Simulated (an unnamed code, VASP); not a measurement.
# TiTe2 in two plane-wave programs

One calculation is typed for both programs; each brings its own data sets. How far apart do they land? The cell is taken from a series of runs on this material, whose earlier steps may have relaxed, scaled, displaced or heated it; both programs get it as it stands.

Program: the unnamed code. Level of theory: plane waves, with VASP 6.6.1 beside it; PBE. Results are calculated unless marked as measured.

**1. The starting structure**

The cell holds 3 atoms: 1 Ti and 2 Te. Its edges and angles: a = 3.754 Å, b = 3.782 Å, c = 30.424 Å, α = 90.0°, β = 90.0°, γ = 119.8°. Vacuum lies along c.

**2. VASP: zone-centre phonons, PBE, pair 1**

Second derivatives magnify differences that forces hide, and they need a tight electronic threshold.

Lines of VASP's logs that name or quote its potential files are left out.

Contents of INCAR:

```
SYSTEM = TiTe2
PREC = Accurate
ENCUT = 500
EDIFF = 1E-08
NELM = 120
ISMEAR = 1
SIGMA = 0.2
LREAL = .FALSE.
ALGO = Normal
GGA = PE
NBANDS = 18
LASPH = .TRUE.
LORBIT = 11
LWAVE = .FALSE.
LCHARG = .FALSE.
ISIF = 2
LDIPOL = .TRUE.
IDIPOL = 3
DIPOL = 0.5 0.5 0.329
LVHAR = .TRUE.
IBRION = 8
GGA_COMPAT = .FALSE.
NELMDL = -8
KPAR = 2
```

Contents of POSCAR:

```
TiTe2
1.0
    3.7539879042      0.0000000000      0.0000000000
   -1.8769939521      3.2835593795      0.0000000000
    0.0000000000      0.0000000000     30.4240000000
Ti Te
1 2
Direct
    0.0000000000      0.0000000000      0.3286878780
    0.3325328968      0.6650657935      0.3856702652
    0.6674671032      0.3349342065      0.2717054908
```

Contents of KPOINTS:

```
Automatic mesh
0
Gamma
12 12 1
0 0 0
```

Potentials, in the order of the species: Ti_sv and Te (PBE family, release 64).

Launch:

```bash
$ mpirun -np 2 vasp_std
```

Numbers of over 12 decimals in the logs are rounded to 6 here.

Log:

```text
[banner, memory and clock lines left out]
running    2 mpi-ranks, on    1 nodes
 distrk:  each k-point on    1 cores,    2 groups
 distr:  one band on    1 cores,    1 groups

 POSCAR found type information on POSCAR TiTe
 POSCAR found :  2 types and       3 ions
 LDA part: xc-table for (Slater+PW92), standard interpolation
 POSCAR, INCAR and KPOINTS ok, starting setup
 FFT: planning ... GRIDC
 FFT: planning ... GRID_SOFT
 FFT: planning ... GRID
 WAVECAR not read
 entering main loop
       N       E                     dE             d eps       ncg     rms          rms(c)
DAV:   1     0.145762882652E+03    0.14576E+03   -0.98828E+03  1900   0.936E+02
DAV:   2     0.955816801192E+00   -0.14481E+03   -0.14209E+03  2044   0.221E+02
DAV:   3    -0.174516886421E+02   -0.18408E+02   -0.18312E+02  2870   0.700E+01
DAV:   4    -0.184907303242E+02   -0.10390E+01   -0.10342E+01  2116   0.166E+01
DAV:   5    -0.185968470448E+02   -0.10612E+00   -0.10606E+00  2482   0.416E+00
DAV:   6    -0.185976583837E+02   -0.81134E-03   -0.81129E-03  2182   0.486E-01
DAV:   7    -0.185976840757E+02   -0.25692E-04   -0.25692E-04  2462   0.765E-02
DAV:   8    -0.185976842761E+02   -0.20046E-06   -0.20023E-06  2184   0.764E-03    0.119E+01
DAV:   9    -0.187228700992E+02   -0.12519E+00   -0.40901E+01  1810   0.402E+01    0.166E+01
DAV:  10    -0.167003292738E+02    0.20225E+01   -0.46676E+01  1952   0.385E+01    0.650E+00
DAV:  11    -0.162902866552E+02    0.41004E+00   -0.14396E+00  1698   0.825E+00    0.284E+00
DAV:  12    -0.162045156548E+02    0.85771E-01   -0.11394E+00  2158   0.694E+00    0.165E+00
DAV:  13    -0.161962704609E+02    0.82452E-02   -0.35635E-01  1896   0.449E+00    0.974E-01
DAV:  14    -0.161857504138E+02    0.10520E-01   -0.93069E-02  1742   0.227E+00    0.310E-01
[...]
DAV:  25    -0.161851517392E+02   -0.48637E-05   -0.10501E-07  1676   0.144E-03    0.134E-03
DAV:  26    -0.161851549444E+02   -0.32053E-05   -0.16688E-07  1910   0.212E-03    0.105E-03
DAV:  27    -0.161851563914E+02   -0.14470E-05   -0.13998E-08  1580   0.662E-04    0.480E-04
DAV:  28    -0.161851574820E+02   -0.10906E-05   -0.12323E-08  1386   0.497E-04    0.521E-04
DAV:  29    -0.161851580927E+02   -0.61070E-06   -0.75907E-09  1556   0.435E-04    0.958E-05
DAV:  30    -0.161851582654E+02   -0.17273E-06   -0.12070E-09  1382   0.154E-04    0.115E-04
DAV:  31    -0.161851583228E+02   -0.57336E-07    0.52188E-12  1272   0.143E-04    0.416E-05
DAV:  32    -0.161851583315E+02   -0.87139E-08    0.65660E-10  1048   0.535E-05
   1 F= -.16185158E+02 E0= -.16186489E+02  d E =0.399206E-02
 Linear response reoptimize wavefunctions to high precision
DAV:   1    -0.161851583337E+02   -0.22537E-08    0.72695E-10  1218   0.296E-05
DAV:   2    -0.161851583337E+02    0.23647E-10    0.74464E-10  1000   0.108E-05
 Linear response DOF=           6
 Linear response progress:
  Degree of freedom:   1/  6
       N       E                     dE             d eps       ncg     rms          rms(c)
RMM:   1    -0.745082250871E+00   -0.74508E+00    0.11152E+01  1570   0.135E+02
RMM:   2    -0.701346613357E+00    0.43736E-01   -0.43716E-01  2659   0.506E+00    0.207E-01
RMM:   3    -0.698621258290E+00    0.27254E-02   -0.23056E-02  3045   0.108E+00    0.106E-01
RMM:   4    -0.698965440070E+00   -0.34418E-03   -0.15800E-02  3573   0.485E-01    0.388E-02
RMM:   5    -0.700145869698E+00   -0.11804E-02   -0.97957E-04  3737   0.161E-01    0.224E-02
RMM:   6    -0.700820960372E+00   -0.67509E-03   -0.29327E-04  3480   0.797E-02    0.202E-02
RMM:   7    -0.700986742920E+00   -0.16578E-03   -0.61944E-05  3437   0.427E-02    0.341E-03
RMM:   8    -0.700889382346E+00    0.97361E-04   -0.23652E-05  3971   0.203E-02    0.130E-03
RMM:   9    -0.700912504750E+00   -0.23122E-04   -0.14779E-05  3964   0.970E-03    0.584E-04
RMM:  10    -0.700921857916E+00   -0.93532E-05   -0.71830E-06  4086   0.509E-03    0.324E-04
RMM:  11    -0.700938490868E+00   -0.16633E-04   -0.55277E-06  3738   0.330E-03    0.205E-04
RMM:  12    -0.700933051848E+00    0.54390E-05   -0.38153E-06  3942   0.218E-03    0.613E-05
[...]
RMM:  22    -0.702223672800E+00   -0.26883E-07    0.71388E-08  3823   0.209E-04    0.205E-04
 first order change of Fermi-energy   0.62914E-02
 force on displaced ion       1 direction 2 :  -0.000  -3.398   0.133
 Linear response progress:
  Degree of freedom:   3/  6
       N       E                     dE             d eps       ncg     rms          rms(c)
RMM:   1    -0.745025129430E+00   -0.74503E+00    0.22376E+01  1564   0.140E+02
RMM:   2    -0.745458094360E+00   -0.43296E-03   -0.42546E-01  2775   0.410E+00    0.416E-01
RMM:   3    -0.716902027775E+00    0.28556E-01   -0.76264E-02  3023   0.132E+00    0.284E-01
RMM:   4    -0.711967646415E+00    0.49344E-02   -0.16053E-02  3042   0.530E-01    0.973E-02
RMM:   5    -0.712324495104E+00   -0.35685E-03   -0.17977E-03  3267   0.213E-01    0.495E-02
RMM:   6    -0.712557934846E+00   -0.23344E-03   -0.52678E-04  3668   0.100E-01    0.441E-02
RMM:   7    -0.713196123968E+00   -0.63819E-03   -0.17896E-04  3335   0.621E-02    0.218E-02
RMM:   8    -0.713211545638E+00   -0.15422E-04   -0.10115E-04  3560   0.349E-02    0.583E-03
RMM:   9    -0.713252281574E+00   -0.40736E-04   -0.50478E-05  3570   0.211E-02    0.292E-03
[...]
RMM:  27    -0.713418764658E+00   -0.65422E-07   -0.31672E-06  3935   0.180E-03    0.341E-04
RMM:  28    -0.713418851973E+00   -0.87315E-07   -0.29208E-06  3431   0.168E-03    0.380E-04
RMM:  29    -0.713418923373E+00   -0.71401E-07   -0.26840E-06  3572   0.156E-03    0.418E-04
RMM:  30    -0.713418973531E+00   -0.50158E-07   -0.23709E-06  3259   0.146E-03    0.449E-04
RMM:  31    -0.713419043578E+00   -0.70047E-07   -0.22630E-06  3465   0.136E-03    0.484E-04
RMM:  32    -0.713419091680E+00   -0.48102E-07   -0.18812E-06  3428   0.128E-03    0.516E-04
RMM:  33    -0.713419128562E+00   -0.36882E-07   -0.18642E-06  3184   0.120E-03    0.540E-04
RMM:  34    -0.713419165046E+00   -0.36483E-07   -0.15750E-06  3139   0.113E-03    0.567E-04
 first order change of Fermi-energy   0.77202E-01
 force on displaced ion       1 direction 3 :   0.000   0.096 -25.952
 Linear response progress:
  Degree of freedom:   4/  6
       N       E                     dE             d eps       ncg     rms          rms(c)
RMM:   1    -0.423716763155E-01   -0.42372E-01    0.14967E-02  6399   0.106E+00
RMM:   2    -0.410970045048E-01    0.12747E-02   -0.40286E-03  5503   0.334E-01    0.720E-02
RMM:   3    -0.412785153976E-01   -0.18151E-03   -0.72728E-04  6148   0.124E-01    0.398E-02
RMM:   4    -0.413537597127E-01   -0.75244E-04   -0.14040E-04  6710   0.504E-02    0.311E-02
RMM:   5    -0.414894743036E-01   -0.13571E-03   -0.39474E-05  5932   0.340E-02    0.514E-03
RMM:   6    -0.414861651127E-01    0.33092E-05   -0.11650E-05  6151   0.160E-02    0.474E-03
RMM:   7    -0.414833793290E-01    0.27858E-05   -0.32061E-06  6226   0.831E-03    0.218E-03
RMM:   8    -0.414809899973E-01    0.23893E-05   -0.96039E-07  6644   0.414E-03    0.415E-04
RMM:   9    -0.414812726336E-01   -0.28264E-06   -0.33582E-06  6933   0.198E-03    0.235E-04
RMM:  10    -0.414813858806E-01   -0.11325E-06    0.12187E-06  7153   0.961E-04    0.102E-04
RMM:  11    -0.414814608378E-01   -0.74957E-07   -0.85674E-07  7129   0.496E-04    0.532E-05
RMM:  12    -0.414814104306E-01    0.50407E-07    0.55259E-07  7160   0.276E-04    0.178E-05
RMM:  13    -0.414814224388E-01   -0.12008E-07   -0.37745E-07  7171   0.162E-04    0.121E-05
RMM:  14    -0.414814278974E-01   -0.54587E-08    0.12684E-07  7142   0.100E-04    0.269E-06
RMM:  15    -0.414814314596E-01   -0.35621E-08   -0.14387E-07  7196   0.678E-05    0.211E-06
RMM:  16    -0.414814356261E-01   -0.41665E-08   -0.96367E-09  7031   0.490E-05    0.772E-07
 first order change of Fermi-energy  -0.98998E-03
 force on displaced ion       2 direction 1 :  -2.847  -0.001   0.000
 Linear response progress:
  Degree of freedom:   5/  6
       N       E                     dE             d eps       ncg     rms          rms(c)
RMM:   1    -0.427808404553E-01   -0.42781E-01    0.13957E-02  3713   0.107E+00
RMM:   2    -0.413489471283E-01    0.14319E-02   -0.41105E-03  3213   0.334E-01    0.697E-02
RMM:   3    -0.415282523472E-01   -0.17931E-03   -0.70536E-04  3572   0.124E-01    0.385E-02
RMM:   4    -0.416076951044E-01   -0.79443E-04   -0.14299E-04  3892   0.517E-02    0.300E-02
RMM:   5    -0.417359187393E-01   -0.12822E-03   -0.39127E-05  3207   0.367E-02    0.125E-02
RMM:   6    -0.417416920882E-01   -0.57733E-05   -0.12871E-05  3342   0.246E-02    0.480E-03
RMM:   7    -0.417359858631E-01    0.57062E-05   -0.40560E-06  3873   0.101E-02    0.218E-03
RMM:   8    -0.417337407966E-01    0.22451E-05   -0.17889E-06  4001   0.425E-03    0.429E-04
RMM:   9    -0.417338559633E-01   -0.11517E-06   -0.21256E-06  4140   0.186E-03    0.337E-04
RMM:  10    -0.417341049274E-01   -0.24896E-06    0.55459E-07  4102   0.919E-04    0.147E-04
RMM:  11    -0.417342617948E-01   -0.15687E-06   -0.21756E-07  4057   0.511E-04    0.571E-05
RMM:  12    -0.417341870063E-01    0.74788E-07    0.38059E-07  4137   0.288E-04    0.236E-05
RMM:  13    -0.417341984295E-01   -0.11423E-07   -0.22759E-07  4220   0.168E-04    0.127E-05
RMM:  14    -0.417342043631E-01   -0.59336E-08    0.81071E-08  4205   0.102E-04    0.629E-06
 first order change of Fermi-energy  -0.38918E-02
 force on displaced ion       2 direction 2 :   0.000  -2.859   0.058
 Linear response progress:
  Degree of freedom:   6/  6
       N       E                     dE             d eps       ncg     rms          rms(c)
RMM:   1    -0.106617369993E+00   -0.10662E+00   -0.72200E-02  3310   0.218E+00
RMM:   2    -0.795124479366E-01    0.27105E-01   -0.23147E-02  3268   0.554E-01    0.270E-01
RMM:   3    -0.749818295111E-01    0.45306E-02   -0.15923E-02  3167   0.459E-01    0.163E-01
RMM:   4    -0.736384743385E-01    0.13434E-02   -0.19529E-03  2973   0.283E-01    0.861E-02
RMM:   5    -0.735757911999E-01    0.62683E-04   -0.51819E-04  3077   0.157E-01    0.606E-02
RMM:   6    -0.736311415578E-01   -0.55350E-04   -0.18336E-04  3332   0.796E-02    0.392E-02
RMM:   7    -0.737502957147E-01   -0.11915E-03   -0.53947E-05  3735   0.396E-02    0.114E-02
RMM:   8    -0.738242196458E-01   -0.73924E-04   -0.16919E-05  3754   0.200E-02    0.309E-03
RMM:   9    -0.738868958710E-01   -0.62676E-04   -0.72916E-06  3629   0.108E-02    0.210E-03
RMM:  10    -0.739053683888E-01   -0.18473E-04   -0.35976E-06  3863   0.528E-03    0.172E-03
RMM:  11    -0.739162395318E-01   -0.10871E-04    0.38915E-07  3908   0.264E-03    0.110E-03
RMM:  12    -0.739387859924E-01   -0.22546E-04   -0.27386E-06  3323   0.297E-03    0.843E-04
RMM:  13    -0.739398681302E-01   -0.10821E-05   -0.17811E-06  3749   0.106E-03    0.387E-04
RMM:  14    -0.739441619408E-01   -0.42938E-05   -0.73632E-07  3537   0.908E-04    0.189E-04
[...]
RMM:  22    -0.739427053735E-01    0.27136E-07    0.10830E-07  3973   0.553E-05    0.785E-06
RMM:  23    -0.739427180066E-01   -0.12633E-07   -0.89790E-08  3896   0.444E-05    0.544E-06
RMM:  24    -0.739427466217E-01   -0.28615E-07    0.10425E-07  3956   0.387E-05    0.259E-06
RMM:  25    -0.739427826365E-01   -0.36015E-07    0.94411E-08  3875   0.358E-05    0.940E-07
RMM:  26    -0.739428288374E-01   -0.46201E-07    0.16761E-07  3538   0.347E-05    0.191E-06
RMM:  27    -0.739428489872E-01   -0.20150E-07    0.46306E-08  3367   0.337E-05    0.928E-07
RMM:  28    -0.739428722362E-01   -0.23249E-07    0.15789E-07  3051   0.329E-05    0.746E-07
RMM:  29    -0.739428813182E-01   -0.90820E-08   -0.14594E-09  2668   0.325E-05    0.473E-07
 first order change of Fermi-energy   0.26990E+00
 force on displaced ion       2 direction 3 :   0.000   0.078  -2.659
 Linear response finished
```

From OUTCAR (step 2):

```text
ion  position               nearest neighbor table
   1  0.000  0.000  0.329-   3 2.78   2 2.78   3 2.78   2 2.78   3 2.79   2 2.79
   2  0.333  0.665  0.386-   1 2.78   1 2.78   1 2.79
   3  0.667  0.335  0.272-   1 2.78   1 2.78   1 2.79

  LATTYP: Found a base centered orthorhombic cell.
 ALAT       =     3.7539879042
 B/A-ratio  =     1.7493713157
 C/A-ratio  =     8.1044480633

 Subroutine GETGRP returns: Found  4 space group operations
 (whereof  2 operations were pure point group operations)

The static configuration has the point symmetry C_1h.
 The point group associated with its full space group is C_2h.

 Found     43 irreducible k-points:

   k-points           NKPTS =     43   k-points in BZ     NKDIM =     43   number of bands    NBANDS=     18

   dimension x,y,z NGX =    28 NGY =   28 NGZ =  224
   dimension x,y,z NGXF=    56 NGYF=   56 NGZF=  448

   ENCUT  =  500.0 eV  36.75 Ry    6.06 a.u.   6.84  6.90 55.47*2*pi/ulx,y,z

   NELECT =      24.0000    total number of electrons

 k-points in reciprocal lattice and weights: Automatic mesh
   0.00000000  0.00000000  0.00000000       0.007
   0.08333333 -0.00000000  0.00000000       0.028
   0.16666667 -0.00000000  0.00000000       0.028
   0.25000000  0.00000000  0.00000000       0.028
   0.33333333  0.00000000  0.00000000       0.028
   0.41666667 -0.00000000  0.00000000       0.028
   0.50000000  0.00000000  0.00000000       0.014
   0.00000000  0.08333333  0.00000000       0.014
   0.08333333  0.08333333  0.00000000       0.028
[...]
0.16666667  0.41666667  0.00000000       0.014
   0.00000000  0.50000000  0.00000000       0.007

 dipolmoment           0.000000      0.000000     -0.000000 electrons x Angstroem

 average (electrostatic) potential at core
       1 -84.0086       2 -96.3999       3 -96.3999

  Total       -0.0898273     -0.3479116      0.0184727      0.0000000     -0.0002420      0.0000000
  in kB       -0.3837646     -1.4863649      0.0789200      0.0000000     -0.0010341      0.0000000
  external PRESSURE =      -0.5970698 kB  Pullay stress =       0.0000000 kB

  energy-cutoff  :      500.00
  volume of cell :      375.02
      direct lattice vectors                 reciprocal lattice vectors
     3.753987904  0.000000000  0.000000000     0.266383384  0.152273780  0.000000000
    -1.876993952  3.283559380  0.000000000     0.000000000  0.304547561  0.000000000
     0.000000000  0.000000000 30.424000000     0.000000000  0.000000000  0.032868788

 POSITION                                       TOTAL-FORCE (eV/Angst)
 -----------------------------------------------------------------------------------
      0.00000      0.00000     10.00000         0.000000     -0.000000      0.000000
      0.00000      2.18378     11.73363         0.000000     -0.000110      0.009009
      1.87699      1.09978      8.26637         0.000000      0.000110     -0.009009
 -----------------------------------------------------------------------------------
    total drift:                                0.000000      0.000000     -0.000071

 Eigenvectors and eigenvalues of the dynamical matrix
 ----------------------------------------------------

   1 f  =   11.657130 THz    73.243909 2PiTHz  388.840009 cm-1    48.209995 meV
             X         Y         Z           dx          dy          dz
      0.000000  0.000000 10.000000     0.000000   -0.005447    0.988143
      0.000000  2.183783 11.733632     0.000000    0.001620   -0.108488
      1.876994  1.099776  8.266368    -0.000000    0.001620   -0.108488

   2 f  =    4.545073 THz    28.557536 2PiTHz  151.607316 cm-1    18.796903 meV
             X         Y         Z           dx          dy          dz
      0.000000  0.000000 10.000000    -0.000000   -0.916277   -0.007201
      0.000000  2.183783 11.733632     0.000000    0.283127   -0.005564
      1.876994  1.099776  8.266368     0.000000    0.283127   -0.005564

   3 f  =    4.494272 THz    28.238347 2PiTHz  149.912793 cm-1    18.586809 meV
             X         Y         Z           dx          dy          dz
      0.000000  0.000000 10.000000    -0.917158    0.000000    0.000000
      0.000000  2.183783 11.733632     0.281798   -0.000000    0.000000
      1.876994  1.099776  8.266368     0.281798   -0.000000   -0.000000

   4 f  =    3.998081 THz    25.120683 2PiTHz  133.361624 cm-1    16.534727 meV
             X         Y         Z           dx          dy          dz
      0.000000  0.000000 10.000000    -0.000000   -0.000000    0.000000
      0.000000  2.183783 11.733632     0.000000    0.009992   -0.707036
      1.876994  1.099776  8.266368    -0.000000   -0.009992    0.707036

   5 f  =    2.774245 THz    17.431096 2PiTHz   92.538856 cm-1    11.473351 meV
             X         Y         Z           dx          dy          dz
      0.000000  0.000000 10.000000     0.000000   -0.000000   -0.000000
      0.000000  2.183783 11.733632     0.707107    0.000000    0.000000
      1.876994  1.099776  8.266368    -0.707107   -0.000000   -0.000000

   6 f  =    2.763961 THz    17.366479 2PiTHz   92.195814 cm-1    11.430819 meV
             X         Y         Z           dx          dy          dz
      0.000000  0.000000 10.000000     0.000000    0.000000    0.000000
      0.000000  2.183783 11.733632     0.000000   -0.707036   -0.009992
      1.876994  1.099776  8.266368    -0.000000    0.707036    0.009992

   7 f/i=    0.005185 THz     0.032581 2PiTHz    0.172969 cm-1     0.021445 meV
             X         Y         Z           dx          dy          dz
      0.000000  0.000000 10.000000     0.398523    0.000000    0.000000
      0.000000  2.183783 11.733632     0.648529    0.000000    0.000000
      1.876994  1.099776  8.266368     0.648529    0.000000    0.000000

   8 f/i=    0.014661 THz     0.092119 2PiTHz    0.489042 cm-1     0.060633 meV
             X         Y         Z           dx          dy          dz
      0.000000  0.000000 10.000000     0.000000   -0.400422   -0.000135
      0.000000  2.183783 11.733632     0.000000   -0.647944   -0.000233
      1.876994  1.099776  8.266368     0.000000   -0.647944   -0.000233

   9 f/i=    3.035653 THz    19.073573 2PiTHz  101.258498 cm-1    12.554448 meV
             X         Y         Z           dx          dy          dz
      0.000000  0.000000 10.000000    -0.000000   -0.008276    0.153370
      0.000000  2.183783 11.733632    -0.000000    0.002290    0.698713
      1.876994  1.099776  8.266368    -0.000000    0.002290    0.698713

 ELASTIC MODULI CONTR FROM IONIC RELAXATION (kBar)
 Direction    XX          YY          ZZ          XY          YZ          ZX
 --------------------------------------------------------------------------------
 XX         -65.0588    -45.5761   -111.6329     -0.0000     32.7788      0.0000
 YY         -45.5761    -61.0276   -108.3616     -0.0000    -29.8172      0.0000
 ZZ        -111.6329   -108.3616   -222.8040     -0.0000      1.5442      0.0000
 XY          -0.0000     -0.0000     -0.0000    -13.7098      0.0000     34.6043
 YZ          32.7788    -29.8172      1.5442      0.0000   -112.2449     -0.0000
 ZX           0.0000      0.0000      0.0000     34.6043     -0.0000    -87.3433
 --------------------------------------------------------------------------------

 vacuum level on the upper side and lower side of the slab         2.489         2.489
```

This run has no spin polarisation, so a moment on Ti, if there is one, isn't seen.

**Going back: the dipole correction in a response run**

The input of VASP's phonon run in step 2 combines linear response (IBRION = 8) with the dipole correction (LDIPOL). VASP doesn't warn of that, but in this version the combination can spoil the modes that move atoms along the normal. The modes show it: a free slab can be moved in any direction at no cost, so three of them must be zero, yet only two lie within 10 cm⁻¹ of zero.

The rerun leaves the dipole correction out. Changes to INCAR:

```diff
-LDIPOL = .TRUE.
-IDIPOL = 3
-DIPOL = 0.5 0.5 0.329
-LVHAR = .TRUE.
-KPAR = 2
+KPAR = 8
```

KPAR shares the k points among the ranks. The runs side by side:

| run | LDIPOL |
| --- | --- |
| first run | on |
| rerun | off |
| finite displacements | on |

The modes in cm⁻¹, with imaginary ones negative and each column sorted, so that a row need not be the same vibration throughout:

| no. | first run | rerun | finite displacements |
| --- | --- | --- | --- |
| 1 | -101.3 | -0.6 | -0.2 |
| 2 | -0.5 | -0.2 | -0.2 |
| 3 | -0.2 | 0.0 | 0.0 |
| 4 | 92.2 | 92.2 | 92.3 |
| 5 | 92.5 | 92.5 | 92.4 |
| 6 | 133.4 | 133.3 | 133.3 |
| 7 | 149.9 | 149.9 | 149.8 |
| 8 | 151.6 | 151.4 | 151.4 |
| 9 | 388.8 | 258.7 | 258.7 |

Finite displacements (IBRION = 6) are an independent check, and do work with the dipole correction. Row by row, the rerun and that check differ by at most 0.4 cm⁻¹. The first run was on 2 MPI ranks of Intel Xeon 6975P-C (Granite Rapids), shared host. The new runs used another build of VASP 6.6.1, on 8 MPI ranks of AMD EPYC (Zen 3) in a virtual machine, shared host.

Row by row, the first run and the rerun differ most at no. 1 (-101.3 against -0.6 cm⁻¹) and no. 9 (388.8 against 258.7 cm⁻¹). These values supersede the first ones. Other numbers and conclusions above still rest on the first settings, and may be off too.

[end of part 1 of 2]

[Lines on the potential files, build, host, timing and source positions are cut from VASP's logs without a mark.]

[Logs are printed without paths, hosts, clocks, repeated set-up lines and the standing remarks that a program may print on its own settings, such as how far it seeks lower states.]

[Hosts, paths, dates, database ids (printed as entryN), source tags and the programs' standing remarks are cut or masked in the printed files.]

[VASP runs that did not converge can be left out without a line of their own.]
